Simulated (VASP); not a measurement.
# Quasiparticle energies of TiO2 (Rutile) in VASP, part 2 of 5

Aim: the quasiparticle gap of TiO2 (Rutile), and what it costs to get it. The cell is of the rutile type, one of the forms listed for this formula. The start is a cell from a database of measured crystal structures.

VASP 6.6.1, plane waves and PAW; the level of theory is named at each step.

Still holding for the runs below: This run has no spin polarisation, although Ti can carry a moment.

So far, gap on the k-mesh (eV): step 2 (empty bands) 1.88.

### 3. G0W0, bands in the sums 64

This step: G0W0 on PBE, no spin polarisation; plane waves and PAW (Ti_sv_GW, O_GW) (VASP 6.6.1).

One pass of GW corrects the levels to first order, with G and W from the starting orbitals.

File INCAR:

```
SYSTEM = TiO2
PREC = Accurate
ENCUT = 440
ISMEAR = 0
SIGMA = 0.01
LREAL = .FALSE.
GGA = PE
NBANDS = 64
LASPH = .TRUE.
ALGO = EVGW0
NELMGW = 1
ENCUTGW = 200
NOMEGA = 64
PRECFOCK = Fast
NBANDSGW = 32
LWAVE = .FALSE.
LCHARG = .FALSE.
```

File POSCAR:

```
TiO2
1.0
    4.5922000000      0.0000000000      0.0000000000
    0.0000000000      4.5922000000      0.0000000000
    0.0000000000      0.0000000000      2.9574000000
Ti O
2 4
Direct
    0.5000000000      0.5000000000      0.5000000000
    0.0000000000      0.0000000000      0.0000000000
    0.8049600000      0.1950400000      0.5000000000
    0.6950400000      0.6950400000      0.0000000000
    0.1950400000      0.8049600000      0.5000000000
    0.3049600000      0.3049600000      0.0000000000
```

File KPOINTS:

```
Automatic mesh
0
Gamma
4 4 4
0 0 0
```

PAW data sets: Ti_sv_GW and O_GW (PBE family, release 64).

Command:

```sh
> mpirun -np 8 vasp_std
```

Log:

```text
[banner, memory and clock lines left out]
running    8 mpi-ranks, on    1 nodes
 distrk:  each k-point on    8 cores,    1 groups
 distr:  one band on    1 cores,    8 groups

 POSCAR found type information on POSCAR TiO
 POSCAR found :  2 types and       6 ions
 [... a notice as in an earlier step ...]

|                                                                             |
|           W    W    AA    RRRRR   N    N  II  N    N   GGGG   !!!           |
|           W    W   A  A   R    R  NN   N  II  NN   N  G    G  !!!           |
|           W    W  A    A  R    R  N N  N  II  N N  N  G       !!!           |
|           W WW W  AAAAAA  RRRRR   N  N N  II  N  N N  G  GGG   !            |
|           WW  WW  A    A  R   R   N   NN  II  N   NN  G    G                |
|           W    W  A    A  R    R  N    N  II  N    N   GGGG   !!!           |
|                                                                             |
|     The default for ENCUTGWSOFT is different in this version of VASP.       |
|     please manually set ENCUTGWSOFT =200 in the INCAR file.                 |
|                                                                             |

 LDA part: xc-table for (Slater+PW92), standard interpolation
 found WAVECAR, reading the header
 POSCAR, INCAR and KPOINTS ok, starting setup
 FFT: planning ... GRIDC
 FFT: planning ... GRID_SOFT
 FFT: planning ... GRID
 reading WAVECAR
 the WAVECAR file was read successfully
 initial charge from wavefunction
 available memory per node:     91.19 GB, setting MAXMEM to     93383

 The Fermi energy was updated, please check that it is located mid-gap
 values below the HOMO (VB) or above the LUMO (CB) will cause erroneous energies
 E-fermi :   5.7821

 calculate exact exchange contribution
 the WAVEDER file was read successfully
energies w=
    0.000    0.000    0.847    0.000    1.692    0.000    2.533    0.000
    3.368    0.000    4.196    0.000    5.016    0.000    5.826    0.000
    6.626    0.000    7.415    0.000    8.192    0.000    8.959    0.000
    9.716    0.000   10.462    0.000   11.199    0.000   11.927    0.000
   12.648    0.000   13.362    0.000   14.072    0.000   14.777    0.000
   15.480    0.000   16.182    0.000   16.884    0.000   17.590    0.000
   18.299    0.000   19.014    0.000   19.737    0.000   20.471    0.000
   21.217    0.000   21.978    0.000   22.757    0.000   23.556    0.000
   24.379    0.000   25.231    0.000   26.114    0.000   27.033    0.000
   27.993    0.000   29.001    0.000   30.062    0.000   31.186    0.000
   32.380    0.000   33.655    0.000   35.022    0.000   36.499    0.000
   38.100    0.000   39.848    0.000   41.767    0.000   43.890    0.000
   46.254    0.000   48.909    0.000   51.917    0.000   55.360    0.000
   59.341    0.000   64.005    0.000   69.545    0.000   76.237    0.000
   84.483    0.000   94.891    0.000  108.430    0.000  126.743    0.000
  152.855    0.000  193.018    0.000  262.583    0.000  411.991    0.000
 responsefunction array rank=     416
 LDA part: xc-table for (Slater+PW92), standard interpolation

 min. memory requirement per mpi rank    327.2 MB, per node   2617.5 MB

 allocating   8 responsefunctions rank=   416
 shmem allocating  64 responsefunctions rank=   416
 response function shared by NCSHMEM nodes    1
 Doing            8  frequencies on each core in blocks of           64
NQ=   1    0.0000    0.0000    0.0000,
|.........|.........|.........|.........|.........|.........|.........|.........
 performed        196000 updates of chi_q(r,r)
[... 8 lines left out ...]
 total number of BLAS operations       1057.34 Gflops
NQ=   4    0.2500    0.2500    0.0000,
|.........|.........|.........|.........|.........|.........|.........|.........
 performed       1046000 updates of chi_q(r,r)
 total number of BLAS operations       1419.12 Gflops
NQ=   5    0.5000    0.2500    0.0000,
|.........|.........|.........|.........|.........|.........|.........|.........
 performed       1381000 updates of chi_q(r,r)
 total number of BLAS operations       1866.41 Gflops
NQ=   6    0.5000    0.5000    0.0000,
|.........|.........|.........|.........|.........|.........|.........|.........
 performed       1577000 updates of chi_q(r,r)
 total number of BLAS operations       2098.33 Gflops
NQ=   7    0.0000    0.0000    0.2500,
|.........|.........|.........|.........|.........|.........|.........|.........
 performed       1830000 updates of chi_q(r,r)
 total number of BLAS operations       2421.77 Gflops
NQ=   8    0.2500    0.0000    0.2500,
|.........|.........|.........|.........|.........|.........|.........|.........
 performed       2215000 updates of chi_q(r,r)
 total number of BLAS operations       2927.00 Gflops
NQ=   9    0.5000    0.0000    0.2500,
|.........|.........|.........|.........|.........|.........|.........|.........
 performed       2550000 updates of chi_q(r,r)
 total number of BLAS operations       3344.11 Gflops
NQ=  10    0.2500    0.2500    0.2500,
|.........|.........|.........|.........|.........|.........|.........|.........
 performed       2902000 updates of chi_q(r,r)
 total number of BLAS operations       3797.26 Gflops
NQ=  11    0.5000    0.2500    0.2500,
|.........|.........|.........|.........|.........|.........|.........|.........
 performed       3287000 updates of chi_q(r,r)
 total number of BLAS operations       4295.03 Gflops
NQ=  12    0.5000    0.5000    0.2500,
|.........|.........|.........|.........|.........|.........|.........|.........
 performed       3540000 updates of chi_q(r,r)
 total number of BLAS operations       4646.61 Gflops
NQ=  13    0.0000    0.0000    0.5000,
|.........|.........|.........|.........|.........|.........|.........|.........
 performed       3736000 updates of chi_q(r,r)
 total number of BLAS operations       4885.85 Gflops
NQ=  14    0.2500    0.0000    0.5000,
|.........|.........|.........|.........|.........|.........|.........|.........
 performed       4071000 updates of chi_q(r,r)
 total number of BLAS operations       5311.47 Gflops
NQ=  15    0.5000    0.0000    0.5000,
|.........|.........|.........|.........|.........|.........|.........|.........
 performed       4316000 updates of chi_q(r,r)
 total number of BLAS operations       5626.05 Gflops
NQ=  16    0.2500    0.2500    0.5000,
|.........|.........|.........|.........|.........|.........|.........|.........
 performed       4586000 updates of chi_q(r,r)
 total number of BLAS operations       5948.28 Gflops
NQ=  17    0.5000    0.2500    0.5000,
|.........|.........|.........|.........|.........|.........|.........|.........
 performed       4921000 updates of chi_q(r,r)
 total number of BLAS operations       6361.17 Gflops
NQ=  18    0.5000    0.5000    0.5000,
|.........|.........|.........|.........|.........|.........|.........|.........
 performed       5117000 updates of chi_q(r,r)
 total number of BLAS operations       6633.36 Gflops
 resolving degeneracies of screened two electron integrals

 calculate QP shifts <psi_nk| G(iteration)W_0 |psi_nk>: iteration 1
 entering main loop
```

Run time: 6.5 min. Hardware: 8 MPI ranks of AMD EPYC 7R43, shared host; peak memory 2.8 GiB; 41 min of CPU time.

From OUTCAR (step 3):

```text
 Found     18 irreducible k-points:

   k-points           NKPTS =     18   k-points in BZ     NKDIM =     64   number of bands    NBANDS=     64

   NELECT =      48.0000    total number of electrons

 E-fermi :   5.7821

 QP shifts <psi_nk| G(iteration)W_0 |psi_nk>: iteration 1
 for sc-GW calculations column KS-energies equals QP-energies in previous step
 and V_xc(KS)=  KS-energies - (<T + V_ion + V_H > + <T+V_H+V_ion>^1  + <V_x>^1)
 k-point   1 :       0.0000    0.0000    0.0000
  band No.  KS-energies  QP-energies   sigma(KS)   V_xc(KS)     V^pw_x(r,r')   Z            occupation Imag(sigma)
    ...
     21       4.1372       4.4489     -20.0888     -20.5236     -25.3393       0.7168       2.0000       0.2924
     22       4.3940       4.8161     -19.8021     -20.3937     -24.9803       0.7136       2.0000       0.2927
     23       4.3940       4.8161     -19.8021     -20.3937     -24.9803       0.7136       2.0000       0.2927
     24       4.8420       5.2574     -19.5637     -20.1569     -24.8998       0.7002       2.0000       0.3106
     25       6.7222       8.8309     -16.6224     -19.5936     -11.2112       0.7097       0.0000      -0.3527
     26       7.0306       9.0312     -16.4592     -19.2732     -11.2766       0.7109       0.0000      -0.3467
     27       7.2580       9.2955     -16.9714     -19.9102     -11.3917       0.6933       0.0000      -0.3854
     28       7.3492       9.4553     -17.1915     -20.2413     -11.4264       0.6906       0.0000      -0.3947
    ...

 k-point   2 :       0.2500    0.0000    0.0000
  band No.  KS-energies  QP-energies   sigma(KS)   V_xc(KS)     V^pw_x(r,r')   Z            occupation Imag(sigma)
    ...
     21       3.4081       3.7592     -18.8342     -19.3321     -23.8703       0.7051       2.0000       0.3359
     22       3.7779       4.0998     -19.7103     -20.1603     -24.7771       0.7154       2.0000       0.2968
     23       4.0197       4.4136     -19.2359     -19.7971     -24.4398       0.7017       2.0000       0.3243
     24       4.6079       4.9812     -19.3623     -19.8955     -24.7638       0.6999       2.0000       0.3226
     25       7.0209       9.0743     -16.8589     -19.7785     -11.5421       0.7033       0.0000      -0.3638
     26       7.3540       9.2934     -16.7468     -19.5362     -11.4749       0.6953       0.0000      -0.3776
     27       7.5749       9.6401     -17.4311     -20.4561     -11.6418       0.6827       0.0000      -0.4077
     28       7.6446       9.6903     -17.5768     -20.5819     -11.8802       0.6807       0.0000      -0.4070
    ...

 k-point   3 :       0.5000    0.0000    0.0000
  band No.  KS-energies  QP-energies   sigma(KS)   V_xc(KS)     V^pw_x(r,r')   Z            occupation Imag(sigma)
    ...
     21       3.1989       3.4612     -19.2999     -19.6700     -24.4328       0.7087       2.0000       0.3260
     22       3.1989       3.4612     -19.2999     -19.6700     -24.4328       0.7087       2.0000       0.3260
     23       4.0943       4.4079     -18.9606     -19.4116     -24.4106       0.6951       2.0000       0.3487
     24       4.0943       4.4079     -18.9606     -19.4116     -24.4106       0.6951       2.0000       0.3487
     25       7.3985       9.3796     -16.9828     -19.8550     -11.5769       0.6897       0.0000      -0.3907
     26       7.3985       9.3796     -16.9828     -19.8550     -11.5769       0.6897       0.0000      -0.3907
     27       7.8704       9.8894     -17.7866     -20.7822     -11.9584       0.6740       0.0000      -0.4300
     28       7.8704       9.8894     -17.7866     -20.7822     -11.9584       0.6740       0.0000      -0.4300
    ...

[... 8 parts as in an earlier step ...]

[... 5 further parts left out ...]
```

Numbers from this step:

```yaml
quasiparticle_gap_on_the_mesh: 3.486 eV
smallest_direct_quasiparticle_gap_on_the_mesh: 3.574 eV
gap_of_the_starting_orbitals_on_the_mesh: 1.880 eV
```

GW takes the gap from 1.880 to 3.486 eV. The value holds for 64 bands, ENCUTGW = 200 eV and this mesh, and isn't shown to be converged in them.

### 4. Empty bands

This step: PBE, no spin polarisation; plane waves and PAW (Ti_sv_GW, O_GW) (VASP 6.6.1).

The empty bands are made again, for the run that follows.

File INCAR:

```
SYSTEM = TiO2
PREC = Accurate
ENCUT = 440
ISMEAR = 0
SIGMA = 0.01
LREAL = .FALSE.
GGA = PE
NBANDS = 96
LASPH = .TRUE.
ALGO = Exact
NELM = 1
LWAVE = .TRUE.
LCHARG = .FALSE.
LOPTICS = .TRUE.
NEDOS = 1000
CSHIFT = 0.1
```

POSCAR is that of step 3.

KPOINTS is that of step 3.

Command:

```sh
> mpirun -np 8 vasp_std
```

Log:

```text
[banner, memory and clock lines left out]
running    8 mpi-ranks, on    1 nodes
[...]
[... a notice as in an earlier step ...]

 LDA part: xc-table for (Slater+PW92), standard interpolation
 found WAVECAR, reading the header
  number of bands has changed, file:    30 present:    96
  trying to continue reading WAVECAR, but it might fail
 POSCAR, INCAR and KPOINTS ok, starting setup
[...]
reading WAVECAR
 random initialization beyond band           30
 the WAVECAR file was read successfully
 initial charge from wavefunction
 entering main loop
       N       E                     dE             d eps       ncg     rms          rms(c)
DIA:   1    -0.582075834725E+02   -0.58208E+02    0.00000E+00     0   0.000E+00
   1 F= -.58207583E+02 E0= -.58207583E+02  d E =-.179999E-11
 writing wavefunctions
 optical routines
 imaginary and real dielectric function
 recalculating local potential from charge density
 direction            1
 direction            2
 direction            3
```

Elapsed: 36 s, on 8 MPI ranks; peak memory 1.6 GiB; 3.7 min of CPU time.

From OUTCAR (step 4):

```text
  Total        0.5018782      0.5018782      0.3815832     -0.0000000      0.0000000      0.0000000
  in kB       12.8930961     12.8930961      9.8027555     -0.0000000      0.0000000      0.0000000
  external PRESSURE =      11.8629826 kB  Pullay stress =       0.0000000 kB

 POSITION                                       TOTAL-FORCE (eV/Angst)
 -----------------------------------------------------------------------------------
      2.29610      2.29610      1.47870        -0.000000     -0.000000     -0.000000
      0.00000      0.00000      0.00000        -0.000000     -0.000000     -0.000000
      3.69654      0.89566      1.47870        -0.071695      0.071695     -0.000000
      3.19176      3.19176      0.00000         0.071695      0.071695     -0.000000
      0.89566      3.69654      1.47870         0.071695     -0.071695      0.000000
      1.40044      1.40044      0.00000        -0.071695     -0.071695      0.000000
 -----------------------------------------------------------------------------------
    total drift:                                0.000000     -0.000000     -0.000000

  FREE ENERGIE OF THE ION-ELECTRON SYSTEM (eV)
  ---------------------------------------------------
  free  energy   TOTEN  =       -58.2075834725 eV

  energy  without entropy=      -58.2075834725  energy(sigma->0) =      -58.20758347

[... 1 part as in an earlier step ...]

[... 2 further parts left out ...]
[key lines of the parts left out:]
E-fermi :   4.8841
```

WAVECAR now holds 96 bands for 48 electrons.

### 5. G0W0, bands in the sums 96

This step: G0W0 on PBE, no spin polarisation; plane waves and PAW (Ti_sv_GW, O_GW) (VASP 6.6.1).

The sums now run over 96 bands at the same response cutoff.

File INCAR:

```
SYSTEM = TiO2
PREC = Accurate
ENCUT = 440
ISMEAR = 0
SIGMA = 0.01
LREAL = .FALSE.
GGA = PE
NBANDS = 96
LASPH = .TRUE.
ALGO = EVGW0
NELMGW = 1
ENCUTGW = 200
NOMEGA = 64
PRECFOCK = Fast
NBANDSGW = 32
LWAVE = .FALSE.
LCHARG = .FALSE.
```

POSCAR is that of step 4.

KPOINTS is that of step 4.

Command:

```sh
> mpirun -np 8 vasp_std
```

Log:

```text
[banner, memory and clock lines left out]
running    8 mpi-ranks, on    1 nodes
[...]
[... a notice as in an earlier step ...]

 [... a notice as in an earlier step ...]

 LDA part: xc-table for (Slater+PW92), standard interpolation
 found WAVECAR, reading the header
 POSCAR, INCAR and KPOINTS ok, starting setup
[...]
reading WAVECAR
 the WAVECAR file was read successfully
 initial charge from wavefunction
 available memory per node:     90.40 GB, setting MAXMEM to     92565

 The Fermi energy was updated, please check that it is located mid-gap
 values below the HOMO (VB) or above the LUMO (CB) will cause erroneous energies
 E-fermi :   5.7821

 calculate exact exchange contribution
 the WAVEDER file was read successfully
energies w=
    0.000    0.000    0.846    0.000    1.691    0.000    2.531    0.000
    3.366    0.000    4.194    0.000    5.013    0.000    5.823    0.000
    6.622    0.000    7.411    0.000    8.189    0.000    8.955    0.000
[...]
total number of BLAS operations       7953.43 Gflops
NQ=  14    0.2500    0.0000    0.5000,
|.........|.........|.........|.........|.........|.........|.........|.........
 performed       6627000 updates of chi_q(r,r)
 total number of BLAS operations       8638.59 Gflops
NQ=  15    0.5000    0.0000    0.5000,
|.........|.........|.........|.........|.........|.........|.........|.........
 performed       7032000 updates of chi_q(r,r)
 total number of BLAS operations       9157.63 Gflops
NQ=  16    0.2500    0.2500    0.5000,
|.........|.........|.........|.........|.........|.........|.........|.........
 performed       7474000 updates of chi_q(r,r)
 total number of BLAS operations       9684.92 Gflops
NQ=  17    0.5000    0.2500    0.5000,
|.........|.........|.........|.........|.........|.........|.........|.........
 performed       8014000 updates of chi_q(r,r)
 total number of BLAS operations      10349.57 Gflops
NQ=  18    0.5000    0.5000    0.5000,
|.........|.........|.........|.........|.........|.........|.........|.........
 performed       8345000 updates of chi_q(r,r)
 total number of BLAS operations      10808.90 Gflops
 resolving degeneracies of screened two electron integrals

 calculate QP shifts <psi_nk| G(iteration)W_0 |psi_nk>: iteration 1
 entering main loop
```

Run time: 8.4 min. Hardware: 8 MPI ranks; peak memory 2.9 GiB; 54 min of CPU time.

From OUTCAR (step 5):

```text
 QP shifts <psi_nk| G(iteration)W_0 |psi_nk>: iteration 1
 for sc-GW calculations column KS-energies equals QP-energies in previous step
 and V_xc(KS)=  KS-energies - (<T + V_ion + V_H > + <T+V_H+V_ion>^1  + <V_x>^1)
 k-point   1 :       0.0000    0.0000    0.0000
  band No.  KS-energies  QP-energies   sigma(KS)   V_xc(KS)     V^pw_x(r,r')   Z            occupation Imag(sigma)
    ...
     21       4.1372       4.2090     -20.4238     -20.5236     -25.3393       0.7188       2.0000       0.2860
     22       4.3940       4.5698     -20.1480     -20.3937     -24.9803       0.7156       2.0000       0.2861
     23       4.3940       4.5698     -20.1480     -20.3937     -24.9803       0.7156       2.0000       0.2861
     24       4.8420       5.0401     -19.8751     -20.1569     -24.8998       0.7029       2.0000       0.3030
     25       6.7222       8.5724     -16.9972     -19.5936     -11.2112       0.7126       0.0000      -0.3442
     26       7.0306       8.7796     -16.8217     -19.2732     -11.2766       0.7134       0.0000      -0.3384
     27       7.2580       9.0428     -17.3208     -19.9102     -11.3917       0.6893       0.0000      -0.3780
     28       7.3492       9.2076     -17.5560     -20.2413     -11.4264       0.6920       0.0000      -0.3841
    ...

[... 1 part as in an earlier step ...]

[... 2 further parts left out ...]
[key lines of the parts left out:]
E-fermi :   5.7821
```

The gap is now 3.463 eV, -24 meV against the GW run before.

### A fault in the set-up: too few frequencies

One setting of the run of step 3 needs a second look, although the log doesn't warn of it: the frequency grid. With NOMEGA = 64 and the range left to VASP, the grid reaches 412 eV, and near 10 eV its points lie 0.75 eV apart. Unless CSHIFT is set, fewer frequencies also mean a wider broadening of the response, and a wide broadening shifts the quasiparticle levels.

The rerun takes more frequencies, sets the end of the grid's dense part (OMEGAMAX), and fixes CSHIFT so that grid and broadening can be tested one at a time. After a fresh ground state and empty bands, the GW step runs with these changes:

```diff
-NOMEGA = 64
+NOMEGA = 384
+MAXMEM = 1400
+OMEGAMAX = 30
+CSHIFT = 0.2
```

MAXMEM only caps each rank's memory. One finer run alone wouldn't show convergence, so it is part of a series:

| run | NOMEGA | OMEGAMAX (eV) | CSHIFT (eV) | spacing near 10 eV (eV) | gap (eV) | wall time |
| --- | --- | --- | --- | --- | --- | --- |
| first run | 64 | default | default | 0.75 | 3.486 | 6.5 min |
| the same again | 64 | default | default | 0.75 | 3.487 | 2.4 min |
| test | 192 | 30 | 0.4 | 0.31 | 3.364 | 4.1 min |
| test | 192 | 30 | 0.2 | 0.31 | 3.346 | 3.8 min |
| rerun | 384 | 30 | 0.2 | 0.15 | 3.333 | 5.9 min |
| test | 384 | 30 | 0.1 | 0.15 | 3.302 | 5.4 min |

Doubling the grid from 192 to 384 points moves the gap by 13 meV. Halving the broadening from 0.4 to 0.2 eV moves it by 19 meV, and halving it again by 30 meV. So the frequency integration is still uncertain by about 0.08 eV. Differences are taken before rounding. The first run was on 8 MPI ranks of AMD EPYC 7R43 (Zen 3), shared host. The new runs used another build of VASP 6.6.1, on 16 MPI ranks of AMD EPYC (Zen 3) in a virtual machine, shared host.

Each of these GW runs was repeated in this way:

| run | first gap (eV) | rerun (eV) | change (eV) | direct gap (eV) | NOMEGA | last doubling (eV) | wall time, on various hosts |
| --- | --- | --- | --- | --- | --- | --- | --- |
| G0W0 on PBE, 64 bands (step 3) | 3.486 | 3.333 | -0.154 | 3.574 → 3.444 | 64 → 384 | -0.013 | 6.5 min (8 ranks) → 5.9 min (16 ranks) |
| G0W0 on PBE, 96 bands (step 5) | 3.463 | 3.310 | -0.153 | 3.532 → 3.397 | 64 → 384 | -0.013 | 8.4 min (8 ranks) → 6.8 min (16 ranks) |

The coarse grids put every gap about 0.15 eV too high. The reruns' values replace them. Differences between these gaps change by up to 0.001 eV. Anything else that rests on VASP's first quasiparticle levels still carries the first grid's error. Convergence in the bands, the response cutoff and the k mesh is a separate matter, which this test doesn't settle.

(Part 2 of 5 ends here.)

[Lines on the potential files, build, host, timing and source positions are cut from VASP's logs without a mark.]

[Logs are printed without paths, hosts, clocks, repeated set-up lines and the standing remarks that a program may print on its own settings, such as how far it seeks lower states.]

[Hosts, paths, dates, database ids (printed as entryN), source tags and the programs' standing remarks are cut or masked in the printed files.]

[Pressures printed for these runs are not shown converged in the cutoff: they can be off by several GPa and have the wrong sign.]

[In band tables of VASP the shares of atoms and orbitals are scaled to a sum of 1 inside the atoms' spheres.]
